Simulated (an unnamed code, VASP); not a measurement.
# Cross-check of MoSeS between VASP and the unnamed code, part 2 of 2

Aim: how closely do two programs agree when they are given the same cell, functional and k mesh? The cell is taken from a series of runs on this material, whose earlier steps may have relaxed, scaled, displaced or heated it; both programs get it as it stands.

VASP 6.6.1 and the unnamed code.

So far: Set-up; VASP: zone-centre phonons, PBEsol, pair 1.

### Step 3. The unnamed code: zone-centre phonons, PBEsol, pair 1

Level of this step: the unnamed code beside VASP: Kohn-Sham DFT, plane waves, PBEsol (unnamed code).

The unnamed code runs on its PAW soft_1 files.

The same cell, functional and mesh now go to the unnamed code, which takes its cutoff from its data sets.

Input file input.yaml:

```yaml
crystal:
  lattice:
    - [3.2031081881, 0.0, 0.0]
    - [-1.601554094, 2.7462333314, 0.0]
    - [0.0, 0.0, 30.4]
  atoms:
    - { symbol: Mo, position: [0.3328897052, 0.6657794104, 0.3297507463] }
    - { symbol: S, position: [0.6669137027, 0.3338274053, 0.3800811082] }
    - { symbol: Se, position: [0.6668632588, 0.3337265176, 0.273720777] }
  periodic: [true, true, false]
kpoints:
  mp_grid: { grid: [12, 12, 1] }
hamiltonian:
  xc: pbesol
  pseudopotentials: { kind: paw, paw: { folder: soft_1 }, xc_functional: pbe }
scf:
  occupations: { method: fixed }
output:
  eigenvalues: true
phonons:
  method: dfpt
```

Started as:

```bash
> dft run input.yaml --threads 4 --pin off --max-ram 16384MiB --backend cpu --events-out ev --progress --plain --runs-dir out
```

Numbers of over 12 decimals in the logs are rounded to 6 here.

Log:

```text
zone centre: on kpoints.mp_grid the ground state, and the responses unless they are solved on pairs of k-points, stand on 43 of the mesh's 144 k-points, reduced under 2 symmetry operations, with k and −k counted as one. Each operation leaves every solved displacement unchanged or reverses it
Engine: dft, aarch64-unknown-linux-gnu
Pseudopotentials: kind: paw
Pseudopotential: Mo, paw, valence charge 14, recommended cutoff 420 eV (normal), soft_1/Mo.paw
Pseudopotential: S, paw, valence charge 6, recommended cutoff 420 eV (normal), soft_1/S.paw
Pseudopotential: Se, paw, valence charge 16, recommended cutoff 420 eV (normal), soft_1/Se.paw
Functional definition: PBEsol
  exchange = pbesol_x
  correlation = pbesol_c
Crystal: 3 atoms, lattice volume = 267.413 Å³
Basis set: ecut = 420 eV, 5273 PW (Γ), exchange–correlation on 48×48×432 points (8 copies of the dense FFT grid, shifted against one another)
Bands: 22, of which v1, the nominal top of the filled ones, is band 18 counted from 1 (17 counted from 0)
Symmetry: 2 space group operations
k-points: 43 of 144 (time reversal used)
Non-local potential: Mo, projectors of the file, l = 0: 3, l = 1: 2, l = 2: 2, l = 3: 1
Non-local potential: S, projectors of the file, l = 0: 2, l = 1: 2, l = 2: 1
Non-local potential: Se, projectors of the file, l = 0: 2, l = 1: 2, l = 2: 3, l = 3: 1
PAW form: soft (Blöchl's): semilocal exchange-correlation on the pseudo side does not see the compensation charge
PAW frozen core: Mo, regenerated for the run's functional, and the local potential with it (the file was generated under x = pbe(κ = 0.804, μ = 0.219515), c = pbe(β = 0.066725))
PAW frozen core: S, regenerated for the run's functional, and the local potential with it (the file was generated under x = pbe(κ = 0.804, μ = 0.219515), c = pbe(β = 0.066725))
PAW frozen core: Se, regenerated for the run's functional, and the local potential with it (the file was generated under x = pbe(κ = 0.804, μ = 0.219515), c = pbe(β = 0.066725))
PAW one-centre angular grid: Mo, 590 points (default); XC on 64 Gauss nodes
PAW one-centre angular grid: S, 110 points (default); XC on 64 Gauss nodes
PAW one-centre angular grid: Se, 590 points (default); XC on 64 Gauss nodes
Initial density: superposition of atomic densities (neutral atoms: chi_scale 0, normalization atom)
Initial wavefunctions: pseudopotential atomic-orbital guess
Functional: x = pbesol(κ = 0.804, μ = 0.123457), c = pbesol(β = 0.046)
SCF iter   1: F=—  HF=-11210.316482 eV  |F-HF|=—  |Δ(HF+E_count)|=         —  Δρ=3.55e-2  dr2=4.96e0  ethr=3.10e-3  ⟨swp⟩=7.2  Hψ=5457  notcnv=0  defer=71
preconditioner: auto → Resta (q_TF=auto, 1.953 Å⁻¹)  ε∞=2.2  [insulator: Δε(μ)=1.714 eV  Ē_g=8.768 eV  n_scr=18 (ndim 8)  ℏωp=9.6 eV  f_vac=0.762  ε∞_Penn≈2.2  vacuum switching on, ρ_ref=5.6e-3 e/Å³]
SCF iter   2: F=—  HF=-11209.786170 eV  |F-HF|=—  |Δ(HF+E_count)|=   5.30e-1  Δρ=2.46e-2  dr2=5.33e0  ethr=3.10e-3  ⟨swp⟩=4.7  Hψ=2965  notcnv=0  defer=73
SCF iter   3: F=—  HF=-11209.143325 eV  |F-HF|=—  |Δ(HF+E_count)|=   6.43e-1  Δρ=1.05e-2  dr2=2.95e-1  ethr=3.10e-3  ⟨swp⟩=4.9  Hψ=2362  notcnv=0  defer=83
SCF iter   4: F=—  HF=-11209.082159 eV  |F-HF|=—  |Δ(HF+E_count)|=   6.12e-2  Δρ=2.77e-3  dr2=1.68e-2  ethr=8.20e-4  ⟨swp⟩=3.3  Hψ=1900  notcnv=0  defer=82
SCF iter   5: F=—  HF=-11209.086473 eV  |F-HF|=—  |Δ(HF+E_count)|=   4.31e-3  Δρ=1.55e-3  dr2=6.52e-2  ethr=4.67e-5  ⟨swp⟩=4.8  Hψ=2248  notcnv=0  defer=86
SCF iter   6: F=—  HF=-11209.081157 eV  |F-HF|=—  |Δ(HF+E_count)|=   5.32e-3  Δρ=3.01e-4  dr2=3.73e-4  ethr=4.67e-5  ⟨swp⟩=4.0  Hψ=1466  notcnv=0  defer=86
SCF iter   7: F=—  HF=-11209.081311 eV  |F-HF|=—  |Δ(HF+E_count)|=   1.54e-4  Δρ=1.02e-4  dr2=3.88e-5  ethr=1.04e-6  ⟨swp⟩=3.9  Hψ=2370  notcnv=0  defer=86
SCF iter   8: F=—  HF=-11209.081330 eV  |F-HF|=—  |Δ(HF+E_count)|=   1.89e-5  Δρ=2.91e-5  dr2=3.40e-6  ethr=1.08e-7  ⟨swp⟩=3.8  Hψ=2141  notcnv=0  defer=85
SCF iter   9: F=—  HF=-11209.081324 eV  |F-HF|=—  |Δ(HF+E_count)|=   6.38e-6  Δρ=7.65e-6  dr2=3.79e-7  ethr=9.45e-9  ⟨swp⟩=3.0  Hψ=2017  notcnv=0  defer=85
SCF iter  10: F=—  HF=-11209.081324 eV  |F-HF|=—  |Δ(HF+E_count)|=   1.11e-7  Δρ=2.48e-6  dr2=1.44e-8  ethr=1.05e-9  ⟨swp⟩=3.1  Hψ=1918  notcnv=0  defer=85
SCF iter  11: F=—  HF=-11209.081324 eV  |F-HF|=—  |Δ(HF+E_count)|=   2.26e-8  Δρ=7.22e-7  dr2=1.69e-9  ethr=4.01e-11  ⟨swp⟩=3.2  Hψ=2109  notcnv=0  defer=84
SCF iter  12: F=—  HF=-11209.081324 eV  |F-HF|=—  |Δ(HF+E_count)|=   4.25e-9  Δρ=5.99e-7  dr2=2.86e-9  ethr=4.68e-12  ⟨swp⟩=4.0  Hψ=2298  notcnv=0  defer=82
SCF iter  13: F=-11209.081324 eV  HF=-11209.081324 eV  |F-HF|=4.37e-10  |Δ(HF+E_count)|=  2.75e-10  Δρ=1.13e-7  dr2=9.95e-11  ethr=1.00e-12  ⟨swp⟩=19.3  Hψ=10340  notcnv=0
SCF 1 converged in 13 iterations: F = -11209.081324 eV  dr2 = 9.95e-11
  greatest PAW one-centre occupation: 1.000 electrons in one spin orbital (limit 2), on the Se atom at site 2 (counted from 0), in its partial waves of l = 2
DFPT response loops at Γ: preconditioner auto → none (the input reference at scf.mixing.eps_inf says where Resta's filter doesn't serve); β = 0.50; Broyden in place of MSR1
SCF converged after 13 iterations
Free energy (F): -11209.081324 eV
Harris-Foulkes:  -11209.081324 eV  (|F-HF|=4.37e-10)
Internal energy: -11209.081324 eV  (E = F + TS)
E sigma→0 (E₀):  -11209.081324 eV
Fermi energy:    -5.659022 eV
--- Per-component energies (eV) ---
  E_band       = -1098.193414
  E_kinetic    = 640.613691
  E_local      = -85144.555079  (includes V_loc(G=0)·N_el)
  E_nonlocal   = -167.949530
  E_hartree    = 42163.254180
  E_xc         = -348.728313
  E_vxc        = -393.332437  (∫ρ·V_xc dr)
  E_paw        = -5832.754996  (= ΣΔE_a)
  E_vpaw       = -359.476516  (= ΣTr[D̂ρ^β])
  E_aug_tail   = -0.000320  (compensation charges beyond the density's cutoff)
  E_ewald      = 37479.759343
  E_core_change = 1.279701  (= ΣΔE_core)
  E_smearing   = -0.000000  (= −TS)
  E_closure    = 0.000000  (closes the sum)
  Σ components = -11209.081324   (vs F -11209.081324, Δ=0.00e0)
--- Band table (eV; the first three rows and the last of 43) ---
  k-point 0: bands = [... 14 lower, -7.7170, -6.8166, -6.7409, -5.7938, -2.6986, -2.6414, -2.3542, -2.2589]
  k-point 1: bands = [... 14 lower, -7.8795, -6.9664, -6.6952, -5.8071, -2.8485, -2.7010, -2.6181, -2.4128]
  k-point 2: bands = [... 14 lower, -7.9071, -7.2170, -6.7826, -5.9702, -3.4337, -2.9620, -2.8947, -2.0978]
  k-point 42: bands = [... 14 lower, -8.9304, -8.6153, -7.3409, -6.0660, -3.5999, -2.9166, -2.6212, -1.0942]
--- Phonons (Γ-DFPT): 9 representative perturbations + reference, on 43 of 144 k-points (Σ response iterations 42) ---
  k mesh reduced under 2 symmetry operations, with k and −k counted as one. Each operation leaves every solved displacement unchanged or reverses it
  ASR residual: 1.205e-4 → 0.000e0 eV/Å²; symmetrization residual: 1.246e-5 eV/Å²
  ASR residual per site (eV/Å²): 6.12e-6 1.21e-4 1.91e-5
  Γ frequencies (cm⁻¹): 0.00 0.00 0.00 207.16 208.00 291.36 355.63 357.76 444.08
  non-analytic LO–TO correction: not included (Born effective charges unavailable; polar crystals: no LO–TO splitting at Γ)
```

Elapsed: 94 s, on 4 threads of Arm Neoverse V1, shared host; peak memory 1.3 GiB.

### Step 4. Comparison

Known differences besides the potentials themselves: fixed occupations in the unnamed code, narrow Gaussian smearing in VASP; the unnamed code cuts the interaction across the vacuum, VASP repeats the sheet with a dipole correction (LDIPOL); the data sets hold 36 valence electrons in the unnamed code (on its PAW soft_1 files) and 26 in VASP; the cutoff is 420 eV in the unnamed code and 500 eV in VASP; the unnamed code makes its cores anew for this functional, VASP keeps those of its PBE data sets. Total energies have different zeros and are not compared.

The two programs side by side:

| quantity | unnamed code | VASP | difference |
| --- | --- | --- | --- |
| frequency 1 of the sorted lists (cm⁻¹) | 0.0 | -176.8 | +176.8 |

That frequency is where the two lists differ most. Here are all the zone-centre modes by rising frequency (cm⁻¹; imaginary ones negative). Three are rigid translations and should lie at zero:

| program | modes |
| --- | --- |
| unnamed code | 0.0, 0.0, 0.0, 207.2, 208.0, 291.4, 355.6, 357.8, 444.1 |
| VASP | -176.8, -0.1, -0.1, 207.6, 208.5, 313.4, 355.4, 357.6, 474.5 |

Not compared: the zone-centre modes one by one (VASP has an acoustic mode far from zero). Where the cell holds vacuum, a pressure given here is an average over it and none of the material.

### Step 5. The unnamed code: zone-centre phonons, PBEsol, pair 2

Second derivatives magnify differences that forces hide, and they need a tight electronic threshold.

The cell is taken from a series of runs on this material, whose earlier steps may have relaxed, scaled, displaced or heated it; both programs get it as it stands.

input.yaml, the sections that differ from step 3:

```yaml
crystal:
  lattice:
    - [3.2031081881, 0.0, 0.0]
    - [-1.601554094, 2.773973062, 0.0]
    - [0.0, 0.0, 30.4]
  atoms:
    - { symbol: Mo, position: [0.3333333333, 0.6666666667, 0.3297455859] }
    - { symbol: S, position: [0.6666666667, 0.3333333333, 0.379893902] }
    - { symbol: Se, position: [0.6666666667, 0.3333333333, 0.2739131437] }
  periodic: [true, true, false]
# kpoints, hamiltonian, scf, output, phonons: as in step 3
```

Log:

```text
[...]
Crystal: 3 atoms, lattice volume = 270.114 Å³
Basis set: ecut = 420 eV, 5333 PW (Γ), exchange–correlation on 48×48×432 points (8 copies of the dense FFT grid, shifted against one another)
Bands: 22, of which v1, the nominal top of the filled ones, is band 18 counted from 1 (17 counted from 0)
Symmetry: 6 space group operations
k-points: 43 of 144 (irreducible under 2 space group operations, time reversal used)
[...]
k-point 2: bands = [... 14 lower, -7.9093, -7.2193, -6.8087, -5.9646, -3.4825, -3.0086, -2.8858, -2.1378]
  k-point 42: bands = [... 14 lower, -8.9255, -8.5902, -7.3184, -6.1172, -3.6222, -2.9376, -2.6459, -1.1525]
[...]
ASR residual: 9.312e-5 → 0.000e0 eV/Å²; symmetrization residual: 9.169e-6 eV/Å²
  ASR residual per site (eV/Å²): 9.31e-5 8.28e-5 7.50e-5
  Γ frequencies (cm⁻¹): 0.00 0.00 0.00 207.01 207.01 291.04 354.79 354.79 442.09
[...]
[key lines of the parts left out:]
SCF converged after 13 iterations
Free energy (F): -11209.085000 eV
Fermi energy:    -5.682107 eV
```

Elapsed: 63 s, on 4 threads of Arm Neoverse V1, shared host; peak memory 1.3 GiB.

### Step 6. VASP: zone-centre phonons, PBEsol, pair 2

The same cell, functional and mesh now go to VASP, with its own data sets.

Input file INCAR:

```
SYSTEM = MoSeS
PREC = Accurate
ENCUT = 500
EDIFF = 1E-08
NELM = 120
ISMEAR = 0
SIGMA = 0.01
LREAL = .FALSE.
ALGO = Normal
GGA = PS
NBANDS = 19
LASPH = .TRUE.
LORBIT = 11
LWAVE = .FALSE.
LCHARG = .FALSE.
ISIF = 2
LDIPOL = .TRUE.
IDIPOL = 3
DIPOL = 0.5 0.5 0.328
LVHAR = .TRUE.
IBRION = 8
GGA_COMPAT = .FALSE.
EFERMI = MIDGAP
NELMDL = -8
KPAR = 2
```

Input file POSCAR:

```
MoSeS
1.0
    3.2031081881      0.0000000000      0.0000000000
   -1.6015540940      2.7739730620      0.0000000000
    0.0000000000      0.0000000000     30.4000000000
Mo S Se
1 1 1
Direct
    0.3333333333      0.6666666667      0.3297455859
    0.6666666666      0.3333333334      0.3798939020
    0.6666666666      0.3333333334      0.2739131437
```

Input file KPOINTS:

```
Automatic mesh
0
Gamma
12 12 1
0 0 0
```

The projector-augmented-wave data sets are Mo_sv, S and Se (PBE family, release 64).

Started as:

```bash
> mpirun -np 2 vasp_std
```

Log:

```text
[banner, memory and clock lines left out]
running    2 mpi-ranks, on    1 nodes
[...]
[... a notice as in an earlier step ...]

 LDA part: xc-table for (Slater+PW92), standard interpolation
 POSCAR, INCAR and KPOINTS ok, starting setup
[...]
entering main loop
       N       E                     dE             d eps       ncg     rms          rms(c)
DAV:   1     0.147663614313E+03    0.14766E+03   -0.12590E+04  1026   0.992E+02
DAV:   2    -0.105028441776E+02   -0.15817E+03   -0.15447E+03  1002   0.212E+02
DAV:   3    -0.236144897807E+02   -0.13112E+02   -0.13061E+02  1016   0.564E+01
DAV:   4    -0.237669020672E+02   -0.15241E+00   -0.15201E+00   945   0.677E+00
[...]
DAV:  29    -0.224822757473E+02   -0.85575E-07    0.55331E-10   567   0.659E-05    0.400E-05
DAV:  30    -0.224822757740E+02   -0.26691E-07    0.69233E-10   520   0.413E-05    0.112E-05
DAV:  31    -0.224822757801E+02   -0.60768E-08    0.79111E-10   493   0.209E-05
   1 F= -.22482276E+02 E0= -.22482276E+02  d E =0.000000E+00
[...]
RMM:   9    -0.681167183970E-01   -0.47763E-07    0.97867E-09  5176   0.722E-05    0.283E-05
RMM:  10    -0.681167665071E-01   -0.48110E-07    0.16122E-09  5128   0.487E-05    0.551E-06
RMM:  11    -0.681167722259E-01   -0.57188E-08   -0.90466E-09  5465   0.267E-05    0.210E-06
 first order change of Fermi-energy   0.10624E-03
 force on displaced ion       3 direction 1 :  -8.747  -0.000  -0.000
 Linear response progress:
  Degree of freedom:   6/  6
       N       E                     dE             d eps       ncg     rms          rms(c)
RMM:   1    -0.163222248644E+00   -0.16322E+00   -0.10058E-01  1858   0.188E+00
RMM:   2    -0.129076590279E+00    0.34146E-01   -0.19358E-02  1236   0.644E-01    0.331E-01
RMM:   3    -0.124898856791E+00    0.41777E-02   -0.19547E-02  1270   0.423E-01    0.248E-01
RMM:   4    -0.123043854587E+00    0.18550E-02   -0.11831E-03  1120   0.151E-01    0.159E-01
[...]
RMM:  24    -0.123599879432E+00   -0.56855E-07    0.33492E-09  1204   0.235E-05    0.734E-07
RMM:  25    -0.123599913148E+00   -0.33716E-07    0.22611E-09  1194   0.228E-05    0.268E-07
RMM:  26    -0.123599922883E+00   -0.97354E-08    0.38759E-09  1066   0.223E-05    0.153E-07
 first order change of Fermi-energy  -0.11593E+01
 force on displaced ion       3 direction 3 :   0.000   0.000  -8.888
 Linear response finished
```

Hardware: 2 MPI ranks of Intel Xeon Platinum 8488C (Sapphire Rapids), shared host.

OUTCAR, selected parts (step 6):

```text
  Total        0.0562377      0.0562377      0.0726552      0.0000000      0.0000000      0.0000000
  in kB        0.3335727      0.3335727      0.4309532      0.0000000      0.0000000      0.0000000
  external PRESSURE =       0.3660329 kB  Pullay stress =       0.0000000 kB

 POSITION                                       TOTAL-FORCE (eV/Angst)
 -----------------------------------------------------------------------------------
     -0.00000      1.84932     10.02427        -0.000000     -0.000000      0.043200
      1.60155      0.92466     11.54877         0.000000      0.000000      0.004621
      1.60155      0.92466      8.32696         0.000000      0.000000     -0.047821
 -----------------------------------------------------------------------------------
    total drift:                                0.000000     -0.000000      0.000047

[... 2 further parts left out ...]
```

### Step 7. Differences

What differs besides the data sets and the points named for the pairs above, as far as they apply: the data sets hold 36 valence electrons in the unnamed code (on its PAW soft_1 files) and 26 in VASP. Total energies have different zeros and are not compared.

Both answers:

| quantity | unnamed code | VASP | difference |
| --- | --- | --- | --- |
| frequency 1 of the sorted lists (cm⁻¹) | 0.0 | -176.0 | +176.0 |

That frequency is where the two lists differ most. Here are all the zone-centre modes by rising frequency (cm⁻¹; imaginary ones negative). Three are rigid translations and should lie at zero:

| program | modes |
| --- | --- |
| unnamed code | 0.0, 0.0, 0.0, 207.0, 207.0, 291.0, 354.8, 354.8, 442.1 |
| VASP | -176.0, -0.1, -0.1, 207.4, 207.4, 312.9, 354.5, 354.5, 472.3 |

Not compared: the zone-centre modes one by one (VASP has an acoustic mode far from zero). Where the cell holds vacuum, a pressure given here is an average over it and none of the material.

### Step 8. Results

* difference in frequency 1 of the sorted lists (zone-centre phonons, PBEsol, pair 1): 177 cm⁻¹
* difference in frequency 1 of the sorted lists (zone-centre phonons, PBEsol, pair 2): 176 cm⁻¹

The difference in frequency 1 of the sorted lists is 177 cm⁻¹ (zone-centre phonons, PBEsol, pair 1). The data sets hold unlike numbers of valence electrons (36 in the unnamed code and 26 in VASP), so part of the differences may come from the potentials. What causes the difference of the zone-centre phonons, PBEsol, pair 1 pair stays open here. What causes the difference of the zone-centre phonons, PBEsol, pair 2 pair stays open here. 1 further pair of this series is not shown here. Such differences can come from data sets, numerical settings and the points named under the comparisons, not from the functional's error against experiment.

### Rerun: the dipole correction in a response run

The input of VASP's phonon run in step 6 combines linear response (IBRION = 8) with the dipole correction (LDIPOL). VASP doesn't warn of that, but in this version the combination can spoil the modes that move atoms along the normal. The modes show it: a free slab can be moved in any direction at no cost, so three of them must be zero, yet only two lie within 10 cm⁻¹ of zero.

The rerun leaves the dipole correction out. Changes to INCAR:

```diff
-LDIPOL = .TRUE.
-IDIPOL = 3
-DIPOL = 0.5 0.5 0.328
-LVHAR = .TRUE.
-KPAR = 2
+KPAR = 8
```

KPAR shares the k points among the ranks. The runs of the test:

| run | LDIPOL |
| --- | --- |
| first run | on |
| rerun | off |
| finite displacements | on |

The modes in cm⁻¹, with imaginary ones negative and each column sorted, so that a row need not be the same vibration throughout:

| no. | first run | rerun | finite displacements | unnamed code, unchanged |
| --- | --- | --- | --- | --- |
| 1 | -176.0 | -0.1 | -0.1 | 0.0 |
| 2 | -0.1 | -0.1 | -0.1 | 0.0 |
| 3 | -0.1 | 0.0 | 0.0 | 0.0 |
| 4 | 207.4 | 207.4 | 207.4 | 207.0 |
| 5 | 207.4 | 207.4 | 207.4 | 207.0 |
| 6 | 312.9 | 292.2 | 292.2 | 291.0 |
| 7 | 354.5 | 354.5 | 354.6 | 354.8 |
| 8 | 354.5 | 354.5 | 354.6 | 354.8 |
| 9 | 472.3 | 442.0 | 442.1 | 442.1 |

Finite displacements (IBRION = 6) are an independent check, and do work with the dipole correction. Row by row, the rerun and that check differ by at most 0.1 cm⁻¹. The first run was on 2 MPI ranks of Intel Xeon Platinum 8488C (Sapphire Rapids), shared host. The new runs used another build of VASP 6.6.1, on 8 MPI ranks of AMD EPYC (Zen 4) in a virtual machine, shared host.

Other runs of this study shared this setting, and were rerun too (modes are numbered from the lowest):

| run | quantity | first | rerun |
| --- | --- | --- | --- |
| PBEsol phonon run | mode 1 (cm⁻¹) | -176.8 | -0.1 |
|  | mode 6 (cm⁻¹) | 313.4 | 292.6 |

Row by row, the first run and the rerun differ most at no. 1 (-176.0 against -0.1 cm⁻¹), no. 6 (312.9 against 292.2 cm⁻¹) and no. 9 (472.3 against 442.0 cm⁻¹). Row by row, the rerun and the unnamed code differ by at most 1.2 cm⁻¹. The new values replace the first ones. The other numbers above are still those of the first settings.

[Lines on the potential files, build, host, timing and source positions are cut from VASP's logs without a mark.]

[Logs are printed without paths, hosts, clocks, repeated set-up lines and the standing remarks that a program may print on its own settings, such as how far it seeks lower states.]

[Hosts, paths, dates, database ids (printed as entryN), source tags and the programs' standing remarks are cut or masked in the printed files.]

[VASP runs that did not converge can be left out without a line of their own.]
